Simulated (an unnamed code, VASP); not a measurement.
# MoS2: VASP beside the unnamed code, part 2 of 2

Aim: how closely do two programs agree when they are given the same cell, functional and k mesh? Of the first pair: The structure shown is the start of the unnamed-code relaxation below; VASP solves that cell, so the two are compared at the walk's first step.

VASP 6.6.1 and the unnamed code.

So far: Set-up; the unnamed code: relaxation, PBE; VASP: single point, PBE, start cell, pair 1.

## (3) VASP: single point, PBE, start cell, pair 1 (continued)

Level of this step: PBE, no spin polarisation; plane waves and PAW (Mo_sv, S) (VASP).

Numbers of over 12 decimals in the logs are rounded to 6 here.

Parts of OUTCAR (step 3):

```text
ion  position               nearest neighbor table
   1  0.667  0.333  0.320-   3 2.36   3 2.36   2 2.36   2 2.36   3 2.36   2 2.36
   2  0.000  0.000  0.371-   1 2.36   1 2.36   1 2.36
   3  0.000  0.000  0.268-   1 2.36   1 2.36   1 2.36

  LATTYP: Found a hexagonal cell.
 ALAT       =     3.1219000000
 C/A-ratio  =     9.5829831193

 Subroutine GETGRP returns: Found 12 space group operations
 (whereof  6 operations were pure point group operations)

The static configuration has the point symmetry C_3v.
 The point group associated with its full space group is D_3h.

 Found     14 irreducible k-points:

   k-points           NKPTS =     14   k-points in BZ     NKDIM =     14   number of bands    NBANDS=     19

   dimension x,y,z NGX =    20 NGY =   20 NGZ =  196
   dimension x,y,z NGXF=    40 NGYF=   40 NGZF=  392

   ENCUT  =  400.0 eV  29.40 Ry    5.42 a.u.   5.09  5.09 48.79*2*pi/ulx,y,z

   NELECT =      26.0000    total number of electrons

 k-points in reciprocal lattice and weights: Automatic mesh
   0.00000000  0.00000000  0.00000000       0.010
   0.10000000 -0.00000000  0.00000000       0.060
   0.20000000 -0.00000000  0.00000000       0.060
   0.30000000 -0.00000000  0.00000000       0.060
   0.40000000 -0.00000000  0.00000000       0.060
   0.50000000 -0.00000000  0.00000000       0.030
   0.10000000  0.10000000  0.00000000       0.060
   0.20000000  0.10000000  0.00000000       0.120
   0.30000000  0.10000000  0.00000000       0.120
[...]
0.40000000  0.20000000  0.00000000       0.060
   0.30000000  0.30000000  0.00000000       0.060

 dipolmoment           0.000000      0.000000      0.000001 electrons x Angstroem

 average (electrostatic) potential at core
       1 -84.6773       2 -94.5152       3 -94.5152

 E-fermi :  -2.2768

 k-point     1 :       0.0000    0.0000    0.0000
  band No.  band energies     occupation
    ...
      9      -6.0053      2.00000
     10      -5.0474      2.00000
     11      -4.7952      2.00000
     12      -4.7952      2.00000
     13      -3.2322      2.00000
     14      -0.2605      0.00000
     15      -0.2605      0.00000
     16       0.0789      0.00000
     17       0.0789      0.00000
     18       2.2320      0.00000
    ...

 k-point     2 :       0.1000   -0.0000    0.0000
  band No.  band energies     occupation
    ...
      9      -5.8353      2.00000
     10      -5.7417      2.00000
     11      -5.0412      2.00000
     12      -4.3420      2.00000
     13      -3.3070      2.00000
     14      -0.4313      0.00000
     15      -0.3453      0.00000
     16      -0.1051      0.00000
     17       0.0196      0.00000
     18       2.4742      0.00000
    ...

 k-point     3 :       0.2000   -0.0000    0.0000
  band No.  band energies     occupation
    ...
      9      -6.5817      2.00000
     10      -5.5706      2.00000
     11      -5.3764      2.00000
     12      -4.3527      2.00000
     13      -3.6877      2.00000
     14      -0.8571      0.00000
     15      -0.4859      0.00000
     16      -0.3389      0.00000
     17       0.5983      0.00000
     18       3.0536      0.00000
    ...

  Total        2.9499875      2.9499882      3.2302618      0.0000000      0.0000000     -0.0000000
  in kB       18.7172655     18.7172695     20.4955669      0.0000000      0.0000000     -0.0000000
  external PRESSURE =      19.3100339 kB  Pullay stress =       0.0000000 kB

  energy-cutoff  :      400.00
  volume of cell :      252.52
      direct lattice vectors                 reciprocal lattice vectors
     3.121900000  0.000000000  0.000000000     0.320317755  0.184935522  0.000000000
    -1.560950000  2.703645000  0.000000000     0.000000000  0.369871044  0.000000000
     0.000000000  0.000000000 29.917115000     0.000000000  0.000000000  0.033425683

 POSITION                                       TOTAL-FORCE (eV/Angst)
 -----------------------------------------------------------------------------------
      1.56095      0.90121      9.55946        -0.000000     -0.000000      0.000000
      0.00000      0.00000     11.08874         0.000000      0.000000      1.097184
      0.00000      0.00000      8.03018         0.000000      0.000000     -1.097184
 -----------------------------------------------------------------------------------
    total drift:                               -0.000000      0.000003      0.000102

  FREE ENERGIE OF THE ION-ELECTRON SYSTEM (eV)
  ---------------------------------------------------
  free  energy   TOTEN  =       -21.7548881921 eV

  energy  without entropy=      -21.7548881915  energy(sigma->0) =      -21.75488819

 vacuum level on the upper side and lower side of the slab         2.694         2.694

 total charge
# of ion       s       p       d       tot
------------------------------------------
    1        2.307   6.248   4.039  12.594
    2        1.364   2.368   0.000   3.731
    3        1.364   2.368   0.000   3.731
--------------------------------------------------
tot          5.035  10.983   4.039  20.057

[... 3 further parts left out ...]
```

This run has no spin polarisation, so a moment on Mo, if there is one, isn't seen. The gap is read on the k-mesh alone, so it is an upper bound where the band edges lie off the mesh.

## (4) Differences

Known differences besides the potentials themselves: the unnamed code cuts the interaction across the vacuum, VASP repeats the sheet with a dipole correction (LDIPOL); the cutoff is 420 eV in the unnamed code and 400 eV in VASP. Total energies have different zeros and are not compared.

Forces (eV/Å; atoms numbered as in POSCAR):

| atom | unnamed code x, y, z | VASP x, y, z |
| --- | --- | --- |
| Mo1 | 0.000, 0.000, 0.000 | 0.000, 0.000, 0.000 |
| S2 | 0.000, 0.000, 1.112 | 0.000, 0.000, 1.097 |
| S3 | 0.000, 0.000, -1.112 | 0.000, 0.000, -1.097 |

The forces differ by 6.8 meV/Å r.m.s., which is 1.3 % of the r.m.s. force of 0.517 eV/Å (both taken over all components). Where the cell holds vacuum, a pressure given here is an average over it and none of the material.

## (5) the unnamed code: relaxation, PBE

This run makes the geometry at which the two programs are then compared.

The structure compared here is the end of the unnamed-code relaxation.

This is the run of step 2 again, met here at its other cell.

## (6) VASP: single point, PBE, relaxed cell, pair 2

The same cell, functional, mesh and smearing now go to VASP, with its own data sets.

Contents of INCAR:

```
SYSTEM = MoS2
PREC = Accurate
ENCUT = 400
EDIFF = 1E-06
NELM = 120
ISMEAR = -1
SIGMA = 0.05
LREAL = .FALSE.
ALGO = Normal
GGA = PE
NBANDS = 19
LASPH = .TRUE.
LORBIT = 11
LWAVE = .FALSE.
LCHARG = .FALSE.
ISIF = 2
LDIPOL = .TRUE.
IDIPOL = 3
DIPOL = 0.5 0.5 0.32
LVHAR = .TRUE.
GGA_COMPAT = .FALSE.
EFERMI = MIDGAP
NELMDL = -8
KPAR = 2
```

Contents of POSCAR:

```
MoS2
1.0
    3.1848245379      0.0000000029      0.0000000000
   -1.5924122715      2.7581389550      0.0000000000
    0.0000000000      0.0000000000     29.9171149074
Mo S
1 2
Direct
    0.6666666667      0.3333333333      0.3195315404
    0.0000000000      0.0000000000      0.3717671586
    0.0000000000      0.0000000000      0.2672959221
```

Contents of KPOINTS:

```
Automatic mesh
0
Gamma
10 10 1
0 0 0
```

The projector-augmented-wave data sets are Mo_sv and S (PBE family, release 64).

Command:

```console
$ mpirun -np 2 vasp_std
```

The program printed:

```text
[... set-up lines as in an earlier step ...]
 entering main loop
       N       E                     dE             d eps       ncg     rms          rms(c)
DAV:   1     0.133087345405E+03    0.13309E+03   -0.11785E+04   756   0.838E+02
DAV:   2    -0.109679120857E+02   -0.14406E+03   -0.13970E+03   744   0.198E+02
DAV:   3    -0.232369513975E+02   -0.12269E+02   -0.12217E+02   738   0.536E+01
DAV:   4    -0.233738559998E+02   -0.13690E+00   -0.13656E+00   692   0.649E+00
[...]
DAV:  24    -0.218494829797E+02   -0.45992E-05   -0.14580E-07   491   0.110E-03    0.640E-04
DAV:  25    -0.218494842391E+02   -0.12594E-05   -0.20838E-08   382   0.749E-04    0.909E-05
DAV:  26    -0.218494849322E+02   -0.69313E-06   -0.87413E-09   369   0.343E-04
   1 F= -.21849485E+02 E0= -.21849485E+02  d E =-.239070E-08
```

Parts of OUTCAR (step 6):

```text
  Total       -0.1329659     -0.1329659     -0.1551551      0.0000000      0.0000000      0.0000000
  in kB       -0.8106428     -0.8106428     -0.9459221      0.0000000      0.0000000      0.0000000
  external PRESSURE =      -0.8557359 kB  Pullay stress =       0.0000000 kB

 POSITION                                       TOTAL-FORCE (eV/Angst)
 -----------------------------------------------------------------------------------
      1.59241      0.91938      9.55946        -0.000000      0.000000      0.000000
      0.00000      0.00000     11.12220         0.000000     -0.000000     -0.010252
      0.00000      0.00000      7.99672         0.000000     -0.000000      0.010252
 -----------------------------------------------------------------------------------
    total drift:                               -0.000000      0.000000      0.000039

  FREE ENERGIE OF THE ION-ELECTRON SYSTEM (eV)
  ---------------------------------------------------
  free  energy   TOTEN  =       -21.8494849322 eV

  energy  without entropy=      -21.8494849298  energy(sigma->0) =      -21.84948493

[... 1 part as in an earlier step ...]

[... 2 further parts left out ...]
[key lines of the parts left out:]
E-fermi :  -2.4410
```

## (7) Side by side

The two programs side by side:

| quantity | unnamed code | VASP | difference |
| --- | --- | --- | --- |
| gap on the k mesh (eV) | 1.793 | 1.805 | -0.012 |

The largest component of a force difference here is 8 meV/Å. A gap on the mesh is an upper bound, since the band edges may lie between its points. Where the cell holds vacuum, a pressure given here is an average over it and none of the material.

## (8) Results

| Quantity | Value |
| --- | --- |
| r.m.s. force difference (single point, PBE, start cell, pair 1) | 1.3 % of the r.m.s. force |
| difference in gap on the k mesh (single point, PBE, relaxed cell, pair 2) | -0.012 eV |

In words: The r.m.s. force difference is 1.3 % of the r.m.s. force (single point, PBE, start cell, pair 1), within the 3 % picked in this series as the mark of a large difference. 1 further pair of this series is not shown here. How closely two codes agree says nothing of how well the functional describes the real material.

[Lines on the potential files, build, host, timing and source positions are cut from VASP's logs without a mark.]

[Logs are printed without paths, hosts, clocks, repeated set-up lines and the standing remarks that a program may print on its own settings, such as how far it seeks lower states.]

[Hosts, paths, dates, database ids (printed as entryN), source tags and the programs' standing remarks are cut or masked in the printed files.]

[VASP runs that did not converge can be left out without a line of their own.]
